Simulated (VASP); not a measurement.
# ZrO2 (Fm-3m) in VASP: G0W0 quasiparticle levels with LDA

Aim: the G0W0 quasiparticle levels of ZrO2 with LDA.

Everything below comes from runs of VASP 6.6.1. Logs are shortened: lines on timing, memory, paths and dates and some standing lists are left out, and cuts for length are marked.

## 1. The cell of the first run

Symmetry: Fm-3m, No. 225, cubic system. The conventional cell has a = 5.089 Å, b = 5.089 Å, c = 5.089 Å, α = 90.00°, β = 90.00°, γ = 90.00°. Zr (site symmetry m-3m) has 8 O at 2.20 Å within 2.9 Å. O (site symmetry -43m) has 4 Zr at 2.20 Å and 6 O at 2.54 Å within 2.9 Å.

## 2. G0W0 quasiparticle levels, LDA

File POSCAR:

```
ZrO2
1.0
    0.0000000000      2.5447135875      2.5447135875
    2.5447135875      0.0000000000      2.5447135875
    2.5447135875      2.5447135875      0.0000000000
Zr O
1 2
Direct
    0.0000000000      0.0000000000      0.0000000000
    0.2500000000      0.2500000000      0.2500000000
    0.7500000000      0.7500000000      0.7500000000
```

File INCAR.step1:

```
PREC = Accurate ; ENCUT = 500
EDIFF = 1E-8 ; ISMEAR = 0
SIGMA = 0.01 ; LREAL = False
LASPH = True ; NELM = 100
ALGO = Normal ; LWAVE = True
LCHARG = False ; GGA = CA
```

File INCAR.step2:

```
PREC = Accurate ; ENCUT = 500
EDIFF = 1E-8 ; ISMEAR = 0
SIGMA = 0.01 ; LREAL = False
LASPH = True ; NELM = 1
ALGO = Exact ; LWAVE = True
LCHARG = False ; GGA = CA
NBANDS = 72 ; LOPTICS = True
ISTART = 1
```

File INCAR.step3:

```
PREC = Accurate ; ENCUT = 500
EDIFF = 1E-8 ; ISMEAR = 0
SIGMA = 0.01 ; LREAL = False
LASPH = True ; ALGO = EVGW0
LWAVE = False ; LCHARG = False
GGA = CA ; NELMGW = 1
NBANDS = 72 ; ENCUTGW = 80.0
NOMEGA = 48 ; PRECFOCK = Fast
ISTART = 1 ; NBANDSGW = 20
```

File KPOINTS:

```
Automatic mesh
0
Gamma
  4 4 4
```

Potentials or basis: VASP PAW LDA potentials, release 64 (Zr_sv_GW, O_GW).

Started as:

```
$ cat potpaw_LDA.64/Zr_sv_GW/POTCAR potpaw_LDA.64/O_GW/POTCAR > POTCAR
$ cp INCAR.step1 INCAR
$ mpirun -np 1 vasp_std > vasp.out
$ cp INCAR.step2 INCAR
$ mpirun -np 1 vasp_std > vasp.out
$ cp INCAR.step3 INCAR
$ mpirun -np 1 vasp_std > vasp.out
```

OUTCAR:

```text
PREC = Accurate
   ENCUT = 500
   EDIFF = 1E-8
   ISMEAR = 0
   LREAL = False
   LASPH = True
   GGA = CA
   NELMGW = 1
   ENCUTGW = 80.0
   PRECFOCK = Fast
   ISTART = 1

 ion  position               nearest neighbor table
   1  0.000  0.000  0.000-   3 2.20   3 2.20   3 2.20   2 2.20   3 2.20   2 2.20   2 2.20   2 2.20

   2  0.250  0.250  0.250-   1 2.20   1 2.20   1 2.20   1 2.20
   3  0.750  0.750  0.750-   1 2.20   1 2.20   1 2.20   1 2.20

  LATTYP: Found a face centered cubic cell.
 ALAT       =     5.0894271750

  Lattice vectors:

 A1 = (   0.0000000000,   2.5447135875,   2.5447135875)
 A2 = (   2.5447135875,   0.0000000000,   2.5447135875)
 A3 = (   2.5447135875,   2.5447135875,   0.0000000000)

Analysis of symmetry for initial positions (statically):
=====================================================================
 Subroutine PRICEL returns:
 Original cell was already a primitive cell.

 Routine SETGRP: Setting up the symmetry group for a
 face centered cubic supercell.

 Subroutine GETGRP returns: Found 48 space group operations
 (whereof 48 operations were pure point group operations)
 out of a pool of 48 trial point group operations.

The static configuration has the point symmetry O_h .

Analysis of symmetry for dynamics (positions and initial velocities):
=====================================================================
 Subroutine PRICEL returns:
 Original cell was already a primitive cell.

 Routine SETGRP: Setting up the symmetry group for a
 face centered cubic supercell.

 Subroutine GETGRP returns: Found 48 space group operations
 (whereof 48 operations were pure point group operations)
 out of a pool of 48 trial point group operations.

The dynamic configuration has the point symmetry O_h .

 Subroutine INISYM returns: Found 48 space group operations
 (whereof 48 operations are pure point group operations),
 and found     1 'primitive' translations

----------------------------------------------------------------------------------------

                                     Primitive cell

  volume of cell :      32.9569

  direct lattice vectors                    reciprocal lattice vectors
     0.000000000  2.544713587  2.544713587    -0.196485767  0.196485767  0.196485767
     2.544713587  0.000000000  2.544713587     0.196485767 -0.196485767  0.196485767
     2.544713587  2.544713587  0.000000000     0.196485767  0.196485767 -0.196485767

  length of vectors
     3.598768468  3.598768468  3.598768468     0.340323331  0.340323331  0.340323331

  position of ions in fractional coordinates (direct lattice)
     0.000000000  0.000000000  0.000000000
     0.250000000  0.250000000  0.250000000
     0.750000000  0.750000000  0.750000000

  ion indices of the primitive-cell ions
   primitive index   ion index
                 1           1
                 2           2
                 3           3

----------------------------------------------------------------------------------------

 KPOINTS: Automatic mesh

Automatic generation of k-mesh.
 Grid dimensions read from file:
 generate k-points for:    4    4    4

 Generating k-lattice:

  Cartesian coordinates                     Fractional coordinates (reciprocal lattice)
    -0.049121442  0.049121442  0.049121442     0.250000000  0.000000000  0.000000000
     0.049121442 -0.049121442  0.049121442     0.000000000  0.250000000  0.000000000
     0.049121442  0.049121442 -0.049121442     0.000000000  0.000000000  0.250000000

  Length of vectors
     0.085080833  0.085080833  0.085080833

  Shift w.r.t. Gamma in fractional coordinates (k-lattice)
     0.000000000  0.000000000  0.000000000

 Subroutine IBZKPT returns following result:
 ===========================================

 Found      8 irreducible k-points:

 Following reciprocal coordinates:
            Coordinates               Weight
  0.000000  0.000000  0.000000      1.000000
  0.250000  0.000000  0.000000      8.000000
  0.500000  0.000000  0.000000      4.000000
  0.250000  0.250000  0.000000      6.000000
  0.500000  0.250000  0.000000     24.000000
 -0.250000  0.250000  0.000000     12.000000
  0.500000  0.500000  0.000000      3.000000
 -0.250000  0.500000  0.250000      6.000000
   k-points           NKPTS =      8   k-points in BZ     NKDIM =     64   number of bands    NBANDS=     72
   number of dos      NEDOS =    301   number of ions     NIONS =      3
   total plane-waves  NPLWV =  21952
   dimension x,y,z NGX =    28 NGY =   28 NGZ =   28
   dimension x,y,z NGXF=    56 NGYF=   56 NGZF=   56
   ions per type =               1   2
   NGX,Y,Z   is equivalent  to a cutoff of  12.93, 12.93, 12.93 a.u.
   NGXF,Y,Z  is equivalent  to a cutoff of  25.87, 25.87, 25.87 a.u.
 SYSTEM =  unknown system
   PREC   = accura    normal or accurate (medium, high low for compatibility)
   ISTART =      1    job   : 0-new  1-cont  2-samecut
   ICHARG =      0    charge: 1-file 2-atom 10-const
   ISPIN  =      1    spin polarized calculation?
   LNONCOLLINEAR =      F non collinear calculations
   LSORBIT =      F    spin-orbit coupling
   LASPH  =      T    aspherical Exc in radial PAW
   ENCUT  =  500.0 eV  36.75 Ry    6.06 a.u.   6.56  6.56  6.56*2*pi/ulx,y,z
   NELM   =     60;   NELMIN=  2; NELMDL=  0     # of ELM steps
   EDIFF  = 0.1E-07   stopping-criterion for ELM
   LREAL  =      F    real-space projection
   EDIFFG = 0.1E-06   stopping-criterion for IOM
   NSW    =      0    number of steps for IOM
   IBRION =     -1    ionic relax: 0-MD 1-quasi-New 2-CG
   NFREE  =      0    steps in history (QN), initial steepest desc. (CG)
   ISIF   =      0    stress and relaxation
   ISYM   =      3    0-nonsym 1-usesym 2-fastsym
   POTIM  = 0.5000    time-step for ionic-motion
   TEBEG  =    0.0;   TEEND  =   0.0 temperature during run
   PSTRESS=    0.0 pullay stress
   NELECT =      24.0000    total number of electrons
   NUPDOWN=      -1.0000    fix difference up-down
   EMIN   =  10.00;   EMAX   =-10.00  energy-range for DOS
   EFERMI =   0.00;   METHOD = LEGACY
   ISMEAR =     0;   SIGMA  =   0.01  broadening in eV -4-tet -1-fermi 0-gaus
   EFERMI_NEDOS =   21; number of points for ismear=-14 and -15
   IALGO  =     38    algorithm
   IMIX   =      4    mixing-type and parameters
     AMIX     =   0.40;   BMIX     =  1.00
     AMIX_MAG =   1.60;   BMIX_MAG =  1.00
  volume/ion in A,a.u.               =      10.99        74.13
  Fermi-wavevector in a.u.,A,eV,Ry     =   1.472865  2.783312 29.515553  2.169332
  Thomas-Fermi vector in A             =   2.587828
   LORBIT       =      0    0 simple, 1 ext, 2 COOP (PROOUT), +10 PAW based schemes
   GGA     = CA    functional components
   LHFCALC =     T    Hartree Fock is set to
   PRECFOCK=fast      Normal, Fast or Accurate (Low or Medium for compatibility)
   ENCUT4O =  -1.0   cutoff for four orbital integrals eV
   NKREDX  =     1    reduce k-point grid by
   NKREDY  =     1    reduce k-point grid by
   NKREDZ  =     1    reduce k-point grid by
   AEXX    =    1.0000 exact exchange contribution
   HFSCREEN=    0.0000 screening length (either q_TF or 0.3 A-1)
   HFSCREENC=   0.0000 screening length for correlation (either q_TF or 0.3 A-1)
   ENCUTFOCK=  -1.0 apply spherical cutoff to Coloumb kernel
   IVDW    =     0    specifies the selected vdW correction
   LEPSILON=     F    determine dielectric tensor
   LRPA    =     F    only Hartree local field effects (RPA)
   LRPAFORCE           =     F    calculate RPA forces
   ENCUTGW             =  80.0    cutoff for response function in eV
   ENCUTGWSOFT         =  64.0    soft cutoff for Coulomb kernel in GW response function in eV
   ENCUTLF             =  -1.0    cutoff for local field effects
   NELMGW              =     1    number of iterations in solving QP/BSE equation
   NELMHF              =     1    number of iterations in the inner HF iteration
   NKREDLFX            =     1    NKREDLFY  =   1   NKREDLFZ  =   1
 non-spin polarized calculation
 Gauss-broadening in eV      SIGMA  =   0.01
  energy-cutoff  :      500.00
  volume of cell :       32.96
 maximum number of plane-waves:       869
 NGX is ok and might be reduce to    28
  NGX = 16; NGY = 16; NGZ = 16
   NGX = 13   NGY = 13   NGZ = 13
 maximum number of plane-waves:        59
 NGX is ok and might be reduce to    14

 QP shifts <psi_nk| G(iteration)W_0 |psi_nk>: iteration 1
 for sc-GW calculations column KS-energies equals QP-energies in previous step
 and V_xc(KS)=  KS-energies - (<T + V_ion + V_H > + <T+V_H+V_ion>^1  + <V_x>^1)

 k-point   1 :       0.0000    0.0000    0.0000
  band No.  KS-energies  QP-energies   sigma(KS)   V_xc(KS)     V^pw_x(r,r')   Z            occupation Imag(sigma)

      1     -40.9506     -42.4796     -22.8225     -20.4923     -34.2206       0.6561       2.0000       1.3728
      2     -18.9371     -20.1478     -21.1927     -19.5661     -27.5863       0.7443       2.0000       0.6250
      3     -18.9371     -20.1478     -21.1927     -19.5661     -27.5863       0.7443       2.0000       0.6250
      4     -18.9371     -20.1478     -21.1927     -19.5661     -27.5863       0.7443       2.0000       0.6250
      5     -11.1571     -12.7779     -20.9354     -18.5738     -30.3216       0.6863       2.0000       1.2782
      6      -8.4829     -10.3671     -22.8832     -20.2992     -31.8063       0.7292       2.0000       1.1000
[... 12 lines left out ...]
     19      20.8453      22.0035      -9.6583     -11.0686      -4.3948       0.8212       0.0000      -0.4385
     20      20.8453      22.0035      -9.6583     -11.0686      -4.3948       0.8212       0.0000      -0.4385

 k-point   2 :       0.2500    0.0000    0.0000
  band No.  KS-energies  QP-energies   sigma(KS)   V_xc(KS)     V^pw_x(r,r')   Z            occupation Imag(sigma)

      1     -40.9256     -42.4559     -22.8327     -20.5089     -34.2231       0.6586       2.0000       1.3673
      2     -19.3099     -20.5030     -20.9164     -19.2911     -27.7284       0.7342       2.0000       0.8127
      3     -18.9735     -20.1905     -21.1752     -19.5394     -27.5959       0.7440       2.0000       0.6433
      4     -18.9735     -20.1905     -21.1752     -19.5394     -27.5959       0.7440       2.0000       0.6433
      5     -10.4489     -12.1306     -21.4219     -19.0227     -30.4490       0.7009       2.0000       1.1915
      6      -8.9423     -10.7612     -22.4895     -19.9666     -31.3930       0.7210       2.0000       1.1165
[... 12 lines left out ...]
     19      19.8629      21.2359     -11.1815     -12.8725      -5.8905       0.8119       0.0000      -0.4382
     20      22.6865      23.9995     -10.0727     -11.6742      -4.5673       0.8198       0.0000      -0.5546
[... 102 lines left out ...]
      3     -19.1193     -20.3469     -21.0906     -19.4234     -27.6202       0.7363       2.0000       0.7148
      4     -19.1193     -20.3469     -21.0906     -19.4234     -27.6202       0.7363       2.0000       0.7148
      5      -9.7524     -11.4749     -21.9082     -19.4556     -31.0602       0.7024       2.0000       1.1896
      6      -8.9518     -10.7322     -22.5375     -20.1010     -30.8692       0.7307       2.0000       1.0163
[... 12 lines left out ...]
     19      20.2537      21.4580     -10.8019     -12.3146      -5.0283       0.7961       0.0000      -0.7005
     20      22.7313      24.7287     -13.2382     -15.7128      -7.3378       0.8072       0.0000      -0.7332

 k-point   8 :      -0.2500    0.5000    0.2500
  band No.  KS-energies  QP-energies   sigma(KS)   V_xc(KS)     V^pw_x(r,r')   Z            occupation Imag(sigma)

      1     -40.8849     -42.4399     -22.8485     -20.5391     -34.2274       0.6733       2.0000       1.3583
      2     -19.4179     -20.6095     -20.8572     -19.2351     -27.7777       0.7346       2.0000       0.8628
      3     -19.4179     -20.6095     -20.8572     -19.2351     -27.7777       0.7346       2.0000       0.8628
      4     -19.1237     -20.3505     -21.0849     -19.4159     -27.6131       0.7350       2.0000       0.7142
      5      -9.3354     -11.0829     -22.2453     -19.7986     -30.9540       0.7142       2.0000       1.0952
      6      -9.3354     -11.0829     -22.2453     -19.7986     -30.9540       0.7142       2.0000       1.0952
[... 12 lines left out ...]
     19      22.4753      23.9564     -11.8575     -13.7084      -6.1016       0.8002       0.0000      -0.6396
     20      22.4753      23.9564     -11.8575     -13.7084      -6.1016       0.8002       0.0000      -0.6396
```

Run time: 5.1 min. Hardware: 1 thread of AMD EPYC 7R43 (Zen 3), shared host; peak memory 0.26 GiB.

What came out:

```
Quasiparticle gap                                   : 4.77 eV
Least direct quasiparticle gap                      : 5.13 eV
Band gap of the starting levels on the mesh         : 3.24 eV
Least direct gap of the starting levels on the mesh : 3.66 eV
```

Caveat: the k points lie up to 0.53 Å⁻¹ apart; screening cutoff and mesh are small and nothing is extrapolated, so the quasiparticle values aren't converged.

Follow-up:

There is a fault in the input of the VASP run above. The frequency grid, with NOMEGA = 48 and OMEGAMAX left to VASP, is too coarse. By default VASP stretches the grid to reach the deepest valence level, and Zr_sv_GW holds deep semicore states, so few points are left for the transitions near the gap.

The run was repeated with these lines in the INCAR, and nothing else changed:

```
NOMEGA = 96
OMEGAMAX = 30
```

A third run, with NOMEGA = 192, tests whether that is enough.

|  | first run | second run | third run |
| --- | --- | --- | --- |
| quasiparticle gap (eV) | 4.77 | 4.71 | 4.68 |
| least direct quasiparticle gap (eV) | 5.13 | 5.06 | 5.05 |

The gap is not yet settled: the two finer grids differ by 0.03 eV. VASP's default broadening (CSHIFT) shrinks with the grid's spacing, so finer grids also sharpen the poles, and the three values, 4.68 to 4.77 eV, show the uncertainty from this source. The k mesh, the bands and the response cutoff are unchanged, so this says nothing about their convergence.

All runs used VASP 6.6.1, the later ones in a build with local bug fixes that don't change this comparison. The second took 73 s on one core of an Intel Xeon 6975P-C, on a shared host.
